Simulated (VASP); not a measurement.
# Ce: phonons from a supercell, part 3 of 3

How does the lattice of Ce vibrate? The start is a cell from a database of measured crystal structures.

VASP 6.6.1, plane waves and PAW; the level of theory is named at each step.

So far. Step 3 (Relax the host again, on a new basis): The start already met the threshold, so nothing moved. Step 4 (Tight relaxation): The run ended after 2 ionic steps, 0.000 eV below its first step, once forces and stress met EDIFFG = -0.002.

## (5) Force constants in the supercell

This step: PBEsol, spin-polarised from a ferromagnetic start; plane waves and PAW (Ce) (VASP 6.6.1).

System of this step: Ce. Symmetry: Fm-3m, No. 225, cubic system. The conventional cell has a = 4.571 Å, b = 4.571 Å, c = 4.571 Å, α = 90.00°, β = 90.00°, γ = 90.00°. Nearest to Ce lie 12 Ce at 3.23 Å.

Each independent atom is moved by 0.015 Å both ways; the forces give the force constants out to half the supercell.

The input, INCAR:

```
SYSTEM = Ce
PREC = Accurate
ENCUT = 350
EDIFF = 1E-07
NELM = 120
ISMEAR = 1
SIGMA = 0.2
LREAL = .FALSE.
ALGO = Fast
GGA = PS
NBANDS = 188
ISPIN = 2
MAGMOM = 1 1 1 1 1 1 1 1 1 1 1 1 1 1 1 1 1 1 1 1 1 1 1 1 1 1 1
LASPH = .TRUE.
LMAXMIX = 6
AMIX = 0.2
BMIX = 1E-04
AMIX_MAG = 0.8
BMIX_MAG = 1E-04
LWAVE = .FALSE.
LCHARG = .FALSE.
KPAR = 4
IBRION = 6
NSW = 1
NFREE = 2
POTIM = 0.015
ISIF = 0
ADDGRID = .TRUE.
```

The input, POSCAR:

```
Ce
1.0
    0.0000000000      6.8566678509      6.8566678509
    6.8566678509      0.0000000000      6.8566678509
    6.8566678509      6.8566678509      0.0000000000
Ce
27
Direct
    0.0000000000      0.0000000000      0.0000000000
    0.0000000000      0.0000000000      0.3333333333
    0.0000000000      0.0000000000      0.6666666667
    0.0000000000      0.3333333333      0.0000000000
    0.0000000000      0.3333333333      0.3333333333
    0.0000000000      0.3333333333      0.6666666667
    0.0000000000      0.6666666667      0.0000000000
    0.0000000000      0.6666666667      0.3333333333
    0.0000000000      0.6666666667      0.6666666667
    0.3333333333      0.0000000000      0.0000000000
    0.3333333333      0.0000000000      0.3333333333
    0.3333333333      0.0000000000      0.6666666667
    0.3333333333      0.3333333333      0.0000000000
    0.3333333333      0.3333333333      0.3333333333
    0.3333333333      0.3333333333      0.6666666667
    0.3333333333      0.6666666667      0.0000000000
    0.3333333333      0.6666666667      0.3333333333
    0.3333333333      0.6666666667      0.6666666667
    0.6666666667      0.0000000000      0.0000000000
    0.6666666667      0.0000000000      0.3333333333
    0.6666666667      0.0000000000      0.6666666667
    0.6666666667      0.3333333333      0.0000000000
    0.6666666667      0.3333333333      0.3333333333
    0.6666666667      0.3333333333      0.6666666667
    0.6666666667      0.6666666667      0.0000000000
    0.6666666667      0.6666666667      0.3333333333
    0.6666666667      0.6666666667      0.6666666667
```

The input, KPOINTS:

```
Automatic mesh
0
Gamma
4 4 4
0 0 0
```

PAW data sets: Ce (PBE family, release 64).

The run is started by

```bash
$ mpirun -np 4 vasp_std
```

Log:

```text
[banner, memory and clock lines left out]
running    4 mpi-ranks, on    1 nodes
[...]
|                                                                             |
|               ----> ADVICE to this user running VASP <----                  |
|                                                                             |
|     You have a (more or less) 'large supercell' and for larger cells it     |
|     might be more efficient to use real-space projection operators.         |
|     Therefore, try LREAL= Auto in the INCAR file.                           |
|     Mind: For very accurate calculation, you might also keep the            |
|     reciprocal projection scheme (i.e. LREAL=.FALSE.).                      |
|                                                                             |

 [... a notice as in an earlier step ...]

 LDA part: xc-table for (Slater+PW92), standard interpolation
 POSCAR, INCAR and KPOINTS ok, starting setup
[...]
entering main loop
       N       E                     dE             d eps       ncg     rms          rms(c)
DAV:   1     0.404292992241E+04    0.40429E+04   -0.88450E+04  6104   0.159E+03
DAV:   2     0.940467300573E+03   -0.31025E+04   -0.30247E+04  8136   0.469E+02
DAV:   3    -0.220270245240E+02   -0.96249E+03   -0.94732E+03  8880   0.262E+02
DAV:   4    -0.167835245012E+03   -0.14581E+03   -0.13822E+03 10504   0.880E+01
[...]
RMM:  48    -0.178417971332E+03    0.10447E-03    0.10478E-03 10079   0.749E-03    0.505E-03
RMM:  49    -0.178417798594E+03    0.17274E-03    0.17100E-03  9897   0.659E-03    0.484E-03
RMM:  50    -0.178417694086E+03    0.10451E-03    0.10618E-03  9862   0.605E-03    0.548E-03
WARNING in EDDRMM: call to ZHEGV failed, returncode =   6  3    168
RMM:  51    -0.178417567019E+03    0.12707E-03    0.12585E-03  9940   0.669E-03    0.305E-03
RMM:  52    -0.178417465236E+03    0.10178E-03    0.10236E-03  9855   0.461E-03    0.211E-03
RMM:  53    -0.178417361490E+03    0.10375E-03    0.10431E-03  9322   0.388E-03    0.171E-03
RMM:  54    -0.178417262234E+03    0.99256E-04    0.10005E-03  8792   0.326E-03    0.169E-03
RMM:  55    -0.178417170064E+03    0.92170E-04    0.92747E-04  8469   0.284E-03    0.154E-03
RMM:  56    -0.178417072820E+03    0.97244E-04    0.97963E-04  8098   0.244E-03    0.146E-03
RMM:  57    -0.178416993900E+03    0.78920E-04    0.79672E-04  7858   0.213E-03    0.165E-03
RMM:  58    -0.178416900427E+03    0.93472E-04    0.94170E-04  7614   0.182E-03    0.138E-03
 num prob  num prob  num prob  num prob RMM:  59    -0.178416832795E+03    0.67632E-04    0.68486E-04  7399   0.159E-03    0.161E-03
 num prob  num prob  num prob  num prob WARNING in EDDRMM: call to ZHEGV failed, returncode =   6  3    124
[...]
RMM:  56    -0.178408417560E+03    0.32196E-05    0.37511E-05  5375   0.866E-05    0.849E-04
RMM:  57    -0.178408412793E+03    0.47668E-05    0.53130E-05  5957   0.128E-04    0.845E-04
 num prob  num prob RMM:  58    -0.178408409981E+03    0.28119E-05    0.33748E-05  5788   0.866E-05    0.671E-04
WARNING in EDDRMM: call to ZHEGV failed, returncode =   8  4     89
 num prob  num prob RMM:  59    -0.178408405535E+03    0.44460E-05    0.50235E-05  5458   0.404E-05    0.761E-04
WARNING in EDDRMM: call to ZHEGV failed, returncode =   6  3    163
RMM:  60    -0.178408403100E+03    0.24351E-05    0.30306E-05  4845   0.421E-06    0.692E-04
 num prob  num prob  num prob RMM:  61    -0.178408398934E+03    0.41667E-05    0.47777E-05  4710  -0.273E-05    0.744E-04
 num prob  num prob RMM:  62    -0.178408396808E+03    0.21258E-05    0.27539E-05  4847  -0.225E-05    0.736E-04
RMM:  63    -0.178408392880E+03    0.39279E-05    0.45754E-05  4096  -0.110E-04    0.767E-04
 num prob  num prob RMM:  64    -0.178408391036E+03    0.18436E-05    0.25063E-05  3997  -0.113E-04    0.778E-04
 num prob  num prob  num prob WARNING in EDDRMM: call to ZHEGV failed, returncode =   8  4    163
RMM:  65    -0.178408387341E+03    0.36951E-05    0.43784E-05  4080  -0.159E-04    0.823E-04
 num prob RMM:  66    -0.178408385765E+03    0.15765E-05    0.22768E-05  3917  -0.155E-04    0.829E-04
 num prob WARNING in EDDRMM: call to ZHEGV failed, returncode =   6  3    174
RMM:  67    -0.178408382294E+03    0.34709E-05    0.41909E-05  3958  -0.199E-04    0.895E-04
 num prob  num prob RMM:  68    -0.178408380970E+03    0.13242E-05    0.20633E-05  3870  -0.201E-04    0.896E-04
 num prob RMM:  69    -0.178408377718E+03    0.32512E-05    0.40119E-05  3812  -0.240E-04    0.936E-04
RMM:  70    -0.178408376630E+03    0.10888E-05    0.18692E-05  3789  -0.242E-04    0.950E-04
 num prob  num prob RMM:  71    -0.178408373589E+03    0.30411E-05    0.38438E-05  3831  -0.267E-04    0.967E-04
RMM:  72    -0.178408372724E+03    0.86491E-06    0.16905E-05  5427  -0.179E-04    0.117E-03
 num prob  num prob RMM:  73    -0.178408369883E+03    0.28404E-05    0.36848E-05  5069  -0.249E-04    0.124E-03
 num prob RMM:  74    -0.178408369217E+03    0.66601E-06    0.15329E-05  4121  -0.295E-04    0.125E-03
 hard stop encountered!  aborting job ...
|                                                                             |
|           W    W    AA    RRRRR   N    N  II  N    N   GGGG   !!!           |
|           W    W   A  A   R    R  NN   N  II  NN   N  G    G  !!!           |
|           W    W  A    A  R    R  N N  N  II  N N  N  G       !!!           |
|           W WW W  AAAAAA  RRRRR   N  N N  II  N  N N  G  GGG   !            |
|           WW  WW  A    A  R   R   N   NN  II  N   NN  G    G                |
|           W    W  A    A  R    R  N    N  II  N    N   GGGG   !!!           |
|                                                                             |
|     The electronic self-consistency was not achieved in the given           |
|     number of steps (NELM). The forces and other quantities evaluated       |
|     might not be reliable so examine the results carefully. If you find     |
|     spurious results, we suggest increasing NELM, if you were close to      |
|     convergence or switching to a different ALGO or adjusting the           |
|     density mixing parameters otherwise.                                    |
|                                                                             |

 soft stop encountered!  aborting job ...
```

Wall time 3.2 h (4 MPI ranks of Intel Xeon 6975P-C (Granite Rapids), shared host).

The run was stopped at its time limit, so it gives no result of its own.

## (6) Outcome

| Quantity | Value |
| --- | --- |
| result | none |

What this shows: The session ends without its result: «force constants in the supercell» met its time limit.

## Going back to the run that failed

The phonon run in step 5 didn't reach self-consistency before its time ran out. Late in its longest cycle it stood at:

```text
RMM: 109    -0.178414974003E+03    0.72681E-05    0.84101E-05  4121  -0.360E-04    0.151E-03
RMM: 110    -0.178414956937E+03    0.17066E-04    0.18201E-04  4108  -0.498E-04    0.173E-03
```

The new tries, beside the failed run:

| run | outcome | wall time |
| --- | --- | --- |
| first run | out of time | 3.2 h |
| the same settings | not converged | 85 min |
| Davidson's method in place of the faster RMM-DIIS and more electronic steps | converged | 28 min |

The first run was on 4 MPI ranks of Intel Xeon 6975P-C (Granite Rapids), shared host. The new runs used another build of VASP 6.6.1, on 32 MPI ranks of AMD EPYC (Zen 3) in a virtual machine, shared host. The input that worked differs from the first in these lines:

```diff
-NELM = 120
+NELM = 400
-ALGO = Fast
+ALGO = Normal
```

VASP rounds the bands to 192 for these ranks. Started by `mpirun -np 32 vasp_std`, it ends with:

```text
DAV:  16    -0.178403860260E+03    0.52427E-06   -0.49072E-06 13208   0.572E-03    0.497E-03
DAV:  17    -0.178403860118E+03    0.14141E-06   -0.51391E-07 11960   0.284E-03    0.373E-03
DAV:  18    -0.178403860061E+03    0.57491E-07   -0.20879E-07 10224   0.262E-03
   3 F= -.17840386E+03 E0= -.17844627E+03  d E =0.127244E+00  mag=    -0.0000
 Finite differences progress:
  Degree of freedom:   1/  1
  Displacement:        2/  2
  Total:               2/  2
```

Among its results: highest mode 134.3 cm⁻¹. A cycle that is hard to converge can have several self-consistent states close together, and this doesn't show that it found the lowest.

[Lines on the potential files, build, host, timing and source positions are cut from VASP's logs without a mark.]

[Logs are printed without paths, hosts, clocks, repeated set-up lines and the standing remarks that a program may print on its own settings, such as how far it seeks lower states.]

[Hosts, paths, dates, database ids (printed as entryN), source tags and the programs' standing remarks are cut or masked in the printed files.]

[Runs that stopped without an error message from VASP are left out.]
